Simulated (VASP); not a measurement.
# Sn2AsSe (P4/mmm) in VASP: further runs

The runs below take Sn2AsSe through relaxation of cell and atoms, single point, with PBE.

All numbers are computed with VASP 6.6.1; they aren't measurements. Logs are shortened: lines on timing, memory, paths and dates and some standing lists are left out, and cuts for length are marked.

**1. The cell of the first run**

It takes space group P4/mmm (No. 123, tetragonal). Conventional cell: a = 4.475 Å, b = 4.475 Å, c = 4.378 Å, α = 90.00°, β = 90.00°, γ = 90.00°. Sn (site symmetry mmm) has 4 As at 3.13 Å and 4 Se at 3.13 Å and 4 Sn at 3.16 Å within 4.1 Å. As (site symmetry 4/mmm) has 8 Sn at 3.13 Å and 4 Se at 3.16 Å within 4.1 Å. Se (site symmetry 4/mmm) has 8 Sn at 3.13 Å and 4 As at 3.16 Å within 4.1 Å.

The cell was generated, and may not be a known phase.

**2. Relaxation of cell and atoms, PBE**

INCAR

```
PREC = Accurate
ENCUT = 500
EDIFF = 1E-7
ISMEAR = 0
SIGMA = 0.1
LREAL = False
LASPH = True
NELM = 120
ALGO = Normal
ISIF = 3
LWAVE = False
LCHARG = False
GGA = PE
IBRION = 2
NSW = 90
EDIFFG = -0.04
GGA_COMPAT = False
NELMIN = 4
```

KPOINTS

```
regular mesh
0
Gamma
  4 4 4
```

POSCAR

```
Sn2AsSe
1.0
    4.4745745500      0.0000000000      0.0000000000
    0.0000000000      4.4745745500      0.0000000000
    0.0000000000      0.0000000000      4.3775354200
Sn As Se
2 1 1
Direct
    0.0000000000      0.5000000000      0.5000000000
    0.5000000000      0.0000000000      0.5000000000
    0.0000000000      0.0000000000      0.0000000000
    0.5000000000      0.5000000000      0.0000000000
```

Potentials or basis: VASP PAW PBE potentials, release 64 (Sn_d, As, Se).

Launch:

```bash
$ cat potpaw_PBE.64/Sn_d/POTCAR potpaw_PBE.64/As/POTCAR potpaw_PBE.64/Se/POTCAR > POTCAR
$ mpirun -np 1 vasp_std > vasp.out
```

OUTCAR:

```text
PREC = Accurate
   ENCUT = 500
   EDIFF = 1E-7
   ISMEAR = 0
   LREAL = False
   LASPH = True
   NELM = 120
   ISIF = 3
   GGA = PE
   IBRION = 2
   NSW = 90
   EDIFFG = -0.04
   NELMIN = 4

 ion  position               nearest neighbor table
   1  0.000  0.500  0.500-   3 3.13   4 3.13   3 3.13   4 3.13   3 3.13   3 3.13   4 3.13   4 3.13
                             2 3.16   2 3.16   2 3.16   2 3.16
   2  0.500  0.000  0.500-   3 3.13   4 3.13   3 3.13   4 3.13   4 3.13   4 3.13   3 3.13   3 3.13
                             1 3.16   1 3.16   1 3.16   1 3.16
   3  0.000  0.000  0.000-   1 3.13   2 3.13   1 3.13   2 3.13   1 3.13   1 3.13   2 3.13   2 3.13

   4  0.500  0.500  0.000-   1 3.13   2 3.13   1 3.13   2 3.13   2 3.13   2 3.13   1 3.13   1 3.13

  LATTYP: Found a simple tetragonal cell.
 ALAT       =     4.4745745500
 C/A-ratio  =     0.9783132164

  Lattice vectors:

 A1 = (   4.4745745500,   0.0000000000,   0.0000000000)
 A2 = (   0.0000000000,   4.4745745500,   0.0000000000)
 A3 = (   0.0000000000,   0.0000000000,   4.3775354200)

Analysis of symmetry for initial positions (statically):
=====================================================================
 Subroutine PRICEL returns:
 Original cell was already a primitive cell.

 Routine SETGRP: Setting up the symmetry group for a
 simple tetragonal supercell.

 Subroutine GETGRP returns: Found 16 space group operations
 (whereof 16 operations were pure point group operations)
 out of a pool of 16 trial point group operations.

The static configuration has the point symmetry D_4h.

Analysis of symmetry for dynamics (positions and initial velocities):
=====================================================================
 Subroutine PRICEL returns:
 Original cell was already a primitive cell.

 Routine SETGRP: Setting up the symmetry group for a
 simple tetragonal supercell.

 Subroutine GETGRP returns: Found 16 space group operations
 (whereof 16 operations were pure point group operations)
 out of a pool of 16 trial point group operations.

The dynamic configuration has the point symmetry D_4h.

 Subroutine INISYM returns: Found 16 space group operations
 (whereof 16 operations are pure point group operations),
 and found     1 'primitive' translations

----------------------------------------------------------------------------------------

                                     Primitive cell

  volume of cell :      87.6462

  direct lattice vectors                    reciprocal lattice vectors
     4.474574550  0.000000000  0.000000000     0.223484934  0.000000000  0.000000000
     0.000000000  4.474574550  0.000000000     0.000000000  0.223484934  0.000000000
     0.000000000  0.000000000  4.377535420     0.000000000  0.000000000  0.228439043

  length of vectors
     4.474574550  4.474574550  4.377535420     0.223484934  0.223484934  0.228439043

  position of ions in fractional coordinates (direct lattice)
     0.000000000  0.500000000  0.500000000
     0.500000000  0.000000000  0.500000000
     0.000000000  0.000000000  0.000000000
     0.500000000  0.500000000  0.000000000

  ion indices of the primitive-cell ions
   primitive index   ion index
                 1           1
                 2           2
                 3           3
                 4           4

----------------------------------------------------------------------------------------

 KPOINTS: regular mesh

Automatic generation of k-mesh.
 Grid dimensions read from file:
 generate k-points for:    4    4    4

 Generating k-lattice:

  Cartesian coordinates                     Fractional coordinates (reciprocal lattice)
     0.055871234  0.000000000  0.000000000     0.250000000  0.000000000  0.000000000
     0.000000000  0.055871234  0.000000000     0.000000000  0.250000000  0.000000000
     0.000000000  0.000000000  0.057109761     0.000000000  0.000000000  0.250000000

  Length of vectors
     0.055871234  0.055871234  0.057109761

  Shift w.r.t. Gamma in fractional coordinates (k-lattice)
     0.000000000  0.000000000  0.000000000

 Subroutine IBZKPT returns following result:
 ===========================================

 Found     18 irreducible k-points:

 Following reciprocal coordinates:
            Coordinates               Weight
  0.000000  0.000000  0.000000      1.000000
  0.250000  0.000000  0.000000      4.000000
  0.500000  0.000000  0.000000      2.000000
  0.250000  0.250000  0.000000      4.000000
  0.500000  0.250000  0.000000      4.000000
  0.500000  0.500000  0.000000      1.000000
[... 10 lines left out ...]
  0.500000  0.250000  0.500000      4.000000
  0.500000  0.500000  0.500000      1.000000
   k-points           NKPTS =     18   k-points in BZ     NKDIM =     18   number of bands    NBANDS=     23
   number of dos      NEDOS =    301   number of ions     NIONS =      4
   total plane-waves  NPLWV =  41472
   dimension x,y,z NGX =    36 NGY =   36 NGZ =   32
   dimension x,y,z NGXF=    72 NGYF=   72 NGZF=   64
   ions per type =               2   1   1
   NGX,Y,Z   is equivalent  to a cutoff of  13.38, 13.38, 12.15 a.u.
   NGXF,Y,Z  is equivalent  to a cutoff of  26.75, 26.75, 24.31 a.u.
 SYSTEM =  unknown system
   PREC   = accura    normal or accurate (medium, high low for compatibility)
   ISTART =      0    job   : 0-new  1-cont  2-samecut
   ICHARG =      2    charge: 1-file 2-atom 10-const
   ISPIN  =      1    spin polarized calculation?
   LNONCOLLINEAR =      F non collinear calculations
   LSORBIT =      F    spin-orbit coupling
   LASPH  =      T    aspherical Exc in radial PAW
   ENCUT  =  500.0 eV  36.75 Ry    6.06 a.u.   8.16  8.16  7.98*2*pi/ulx,y,z
   NELM   =    120;   NELMIN=  4; NELMDL= -5     # of ELM steps
   EDIFF  = 0.1E-06   stopping-criterion for ELM
   LREAL  =      F    real-space projection
   EDIFFG = -.4E-01   stopping-criterion for IOM
   NSW    =     90    number of steps for IOM
   IBRION =      2    ionic relax: 0-MD 1-quasi-New 2-CG
   NFREE  =      1    steps in history (QN), initial steepest desc. (CG)
   ISIF   =      3    stress and relaxation
   ISYM   =      2    0-nonsym 1-usesym 2-fastsym
   POTIM  = 0.5000    time-step for ionic-motion
   TEBEG  =    0.0;   TEEND  =   0.0 temperature during run
   PSTRESS=    0.0 pullay stress
   NELECT =      39.0000    total number of electrons
   NUPDOWN=      -1.0000    fix difference up-down
   EMIN   =  10.00;   EMAX   =-10.00  energy-range for DOS
   EFERMI =   0.00;   METHOD = LEGACY
   ISMEAR =     0;   SIGMA  =   0.10  broadening in eV -4-tet -1-fermi 0-gaus
   EFERMI_NEDOS =   21; number of points for ismear=-14 and -15
   IALGO  =     38    algorithm
   IMIX   =      4    mixing-type and parameters
     AMIX     =   0.40;   BMIX     =  1.00
     AMIX_MAG =   1.60;   BMIX_MAG =  1.00
  volume/ion in A,a.u.               =      21.91       147.87
  Fermi-wavevector in a.u.,A,eV,Ry     =   1.249833  2.361842 21.253422  1.562082
  Thomas-Fermi vector in A             =   2.383855
   LORBIT       =      0    0 simple, 1 ext, 2 COOP (PROOUT), +10 PAW based schemes
   GGA     = PE    functional components
   LHFCALC =     F    Hartree Fock is set to
   AEXX    =    0.0000 exact exchange contribution
   IVDW    =     0    specifies the selected vdW correction
   LEPSILON=     F    determine dielectric tensor
   LRPA    =     F    only Hartree local field effects (RPA)
 conjugate gradient relaxation of ions
 non-spin polarized calculation
 Gauss-broadening in eV      SIGMA  =   0.10
  energy-cutoff  :      500.00
  volume of cell :       87.65
 maximum number of plane-waves:      2244
 NGX is ok and might be reduce to    36

--------------------------------------- Ionic step        1  -------------------------------------------

 number of electron      38.9999986 magnetization

 Free energy of the ion-electron system (eV)
  ---------------------------------------------------
  ext. energy  EPLUGINS =         0.00000000
  ---------------------------------------------------
  free energy    TOTEN  =       -14.83137585 eV

  energy without entropy =      -14.79905601  energy(sigma->0) =      -14.81521593

------------------------ aborting loop because EDIFF is reached ----------------------------------------

  FORCE on cell =-STRESS in cart. coord.  units (eV):
  Direction    XX          YY          ZZ          XY          YZ          ZX
  --------------------------------------------------------------------------------------
  -------------------------------------------------------------------------------------
  Total        5.3422296      5.3422296      2.0522563      0.0000000      0.0000000      0.0000000
  in kB       97.6562323     97.6562323     37.5153517      0.0000000      0.0000000      0.0000000
  external PRESSURE =      77.6092721 kB  Pullay stress =       0.0000000 kB
[... 95 lines left out ...]
  FREE ENERGIE OF THE ION-ELECTRON SYSTEM (eV)
  ---------------------------------------------------
  free  energy   TOTEN  =       -15.1738820329 eV

  energy  without entropy=      -15.1593004993  energy(sigma->0) =      -15.16659127

[... ionic steps 4 to 9 ...]

--------------------------------------- Ionic step       10  -------------------------------------------

 number of electron      38.9999956 magnetization

------------------------ aborting loop because EDIFF is reached ----------------------------------------

  FORCE on cell =-STRESS in cart. coord.  units (eV):
  Direction    XX          YY          ZZ          XY          YZ          ZX
  --------------------------------------------------------------------------------------
  -------------------------------------------------------------------------------------
  Total       -0.9775231     -0.9775231     -0.1123004      0.0000000      0.0000000      0.0000000
  in kB      -15.8862977    -15.8862977     -1.8250595      0.0000000      0.0000000      0.0000000
  external PRESSURE =     -11.1992183 kB  Pullay stress =       0.0000000 kB
[... 61 lines left out ...]
  energy  without entropy=      -15.7493954861  energy(sigma->0) =      -15.75329139

--------------------------------------- Ionic step       12  -------------------------------------------

 number of electron      38.9999989 magnetization

 Free energy of the ion-electron system (eV)
  ---------------------------------------------------
  ext. energy  EPLUGINS =         0.00000000
  ---------------------------------------------------
  free energy    TOTEN  =       -15.75785432 eV

  energy without entropy =      -15.74990203  energy(sigma->0) =      -15.75387818

 E-fermi :   6.8328     XC(G=0): -10.3191

 val. band max:        6.6753204155   @ k =   0.5000   0.5000   0.2500
 cond. band min:       6.8815542842   @ k =   0.5000   0.0000   0.5000
 fundamental gap:      0.2062338686
 Fermi energy:         6.8328404858

 k-point     1 :       0.0000    0.0000    0.0000
  band No.  band energies     occupation
      1     -14.9777      2.00000
      2     -14.9475      2.00000
      3     -14.9387      2.00000
      4     -14.9187      2.00000
      5     -14.8960      2.00000
      6     -14.8960      2.00000
[... 488 lines left out ...]
  FREE ENERGIE OF THE ION-ELECTRON SYSTEM (eV)
  ---------------------------------------------------
  free  energy   TOTEN  =       -15.7578543216 eV

  energy  without entropy=      -15.7499020346  energy(sigma->0) =      -15.75387818

 reached required accuracy - stopping structural energy minimisation
```

Run time: 5.8 min. Hardware: 1 thread of Intel Xeon (Emerald Rapids), shared host; peak memory 0.22 GiB.

What came out:

* Free energy: -15.7579 eV
* Relaxed volume: 24.17 Å³/atom
* Relaxed cell: a = 5.250 Å, b = 5.250 Å, c = 3.507 Å, α = 90.00°, β = 90.00°, γ = 90.00°
* Space group after relaxing (to 0.1 Å): P4/mmm (No. 123)
* Energy gained by relaxing: 231.6 meV/atom
* Ionic steps: 12
* Pressure after relaxing: 0.0 GPa

The path:
```csv
step,energy change (eV),largest force (eV/Å),pressure (GPa),volume (Å³)
1,0.0000,0.0000,7.76,87.65
2,-0.3417,0.0000,-1.53,101.76
3,-0.3425,0.0000,-1.22,101.11
4,-0.5265,0.0000,-2.09,102.02
5,-0.7956,0.0000,-2.99,103.00
6,-0.8712,0.0000,2.79,92.44
7,-0.8889,0.0000,0.82,95.29
8,-0.9157,0.0000,1.53,94.34
9,-0.9160,0.0000,1.49,94.40
10,-0.9151,0.0000,-1.12,98.59
11,-0.9258,0.0000,0.15,96.42
12,-0.9265,0.0000,-0.02,96.68
```

Final structure:
```
Sn As Se
1.0
     5.25023    0.00000    0.00000
     0.00000    5.25023    0.00000
     0.00000    0.00000    3.50729
Sn As Se
2 1 1
Direct
  0.00000 0.50000 0.50000
  0.50000 0.00000 0.50000
  0.00000 0.00000 0.00000
  0.50000 0.50000 0.00000
```

Caveat: the highest band isn't always empty, so the run may have too few bands; a cell axis changed by over 15 % at a fixed basis, so the end point is rough; spin-orbit coupling is left out, which moves the levels of the heavy elements.

**3. Single point, PBE**

This run uses another cell than the first one, of 23.82 Å³/atom.

INCAR

```
ALGO = Normal ; EDIFF = 1E-7
ENCUT = 520 ; GGA = PE
ISIF = 2 ; ISMEAR = 0
LASPH = True ; LCHARG = False
LREAL = False ; LWAVE = False
NBANDS = 28 ; NELM = 60
PREC = Accurate ; SIGMA = 0.1
```

KPOINTS

```
k-points
0
Gamma
  4 4 6
```

POSCAR

```
Sn2AsSe
1.0
    5.2179391843      0.0000000000      0.0000000000
    0.0000000000      5.2179391843      0.0000000000
    0.0000000000      0.0000000000      3.4993889153
Sn As Se
2 1 1
Direct
    0.0000000000      0.5000000000      0.5000000000
    0.5000000000      0.0000000000      0.5000000000
    0.0000000000      0.0000000000      0.0000000000
    0.5000000000      0.5000000000      0.0000000000
```

Potentials or basis: VASP PAW PBE potentials, release 64 (Sn_d, As, Se).

Launch:

```bash
$ cat potpaw_PBE.64/Sn_d/POTCAR potpaw_PBE.64/As/POTCAR potpaw_PBE.64/Se/POTCAR > POTCAR
$ mpirun -np 1 vasp_std > vasp.out
```

It took 52 s on 1 thread of Intel Xeon Platinum 8488C (Sapphire Rapids), shared host; peak memory 0.23 GiB.

It converged, with:

- Free energy: -15.7492 eV
- Pressure: 0.2 GPa
- Band gap on the k mesh: zero (an odd number of electrons rules out a gap without spin polarisation)

Stress tensor (GPa, compression positive):
```
0.32 0.00 0.00
0.00 0.32 0.00
0.00 0.00 0.02
```

Levels at points of the mesh, in eV from the Fermi level:
| k point | band 17 | band 18 | band 19 | band 20 | band 21 | band 22 |
| --- | --- | --- | --- | --- | --- | --- |
| (0.00, 0.00, 0.00) | -1.96 | -1.96 | -1.24 | 0.87 | 3.92 | 4.46 |
| (0.50, 0.00, 0.00) | -0.66 | -0.38 | 0.40 | 0.46 | 1.74 | 1.83 |
| (0.50, 0.50, 0.00) | -0.35 | -0.03 | 0.74 | 0.97 | 1.23 | 1.23 |
| (0.00, 0.00, 0.50) | -2.88 | -1.56 | -1.22 | -1.22 | -0.12 | -0.11 |
| (0.50, 0.00, 0.50) | -2.62 | -2.26 | -2.19 | -1.34 | 0.18 | 0.25 |
| (0.50, 0.50, 0.50) | -5.12 | -5.00 | 0.22 | 0.22 | 4.04 | 4.22 |

Caveat: spin-orbit coupling is left out, which moves the levels of the heavy elements; an odd number of electrons without spin polarisation forces a metal; a magnetic or distorted state may lie lower.

(Continued in part 2 of 2.)

The gap in the log of VASP goes by the Fermi energy; the results here count the filled bands.

Refining the calculation:

There is a warning in the output of one of the VASP runs behind these results (Sn2AsSe, PBE, 4×4×4 mesh):

```
Your highest band is occupied at some k-points! Unless you are
performing a calculation for an insulator or semiconductor, without
unoccupied bands, you have included TOO FEW BANDS!! Please increase
the parameter NBANDS in file INCAR to ensure that the highest band
is unoccupied at all k-points. It is always recommended to include
a few unoccupied bands to accelerate the convergence of
molecular-dynamics runs (even for insulators or semiconductors),
since the presence of unoccupied bands improves wavefunction
prediction and helps to suppress 'band-crossings'.
```

With 23 bands the highest one wasn't always empty. A run without an empty band can't tell whether further states should be occupied, and if they should, its results are off.

The run was repeated with this line in the INCAR, and nothing else changed:

```
NBANDS = 33
```

The warning no longer appears.

|  | first run | second run |
| --- | --- | --- |
| energy per atom, σ → 0 (eV) | -3.9385 | -3.9385 |
| relaxed volume per atom (Å³) | 24.17 | 24.17 |
| relaxed length of the first cell vector (Å) | 5.250 | 5.250 |
| relaxed length of the third cell vector (Å) | 3.507 | 3.507 |

Here the values hardly move, which could only be known by checking.

Both runs used VASP 6.6.1, the later one in a build with local bug fixes. The second took 263 s on one core of an Intel Xeon 6975P-C, on a shared host.
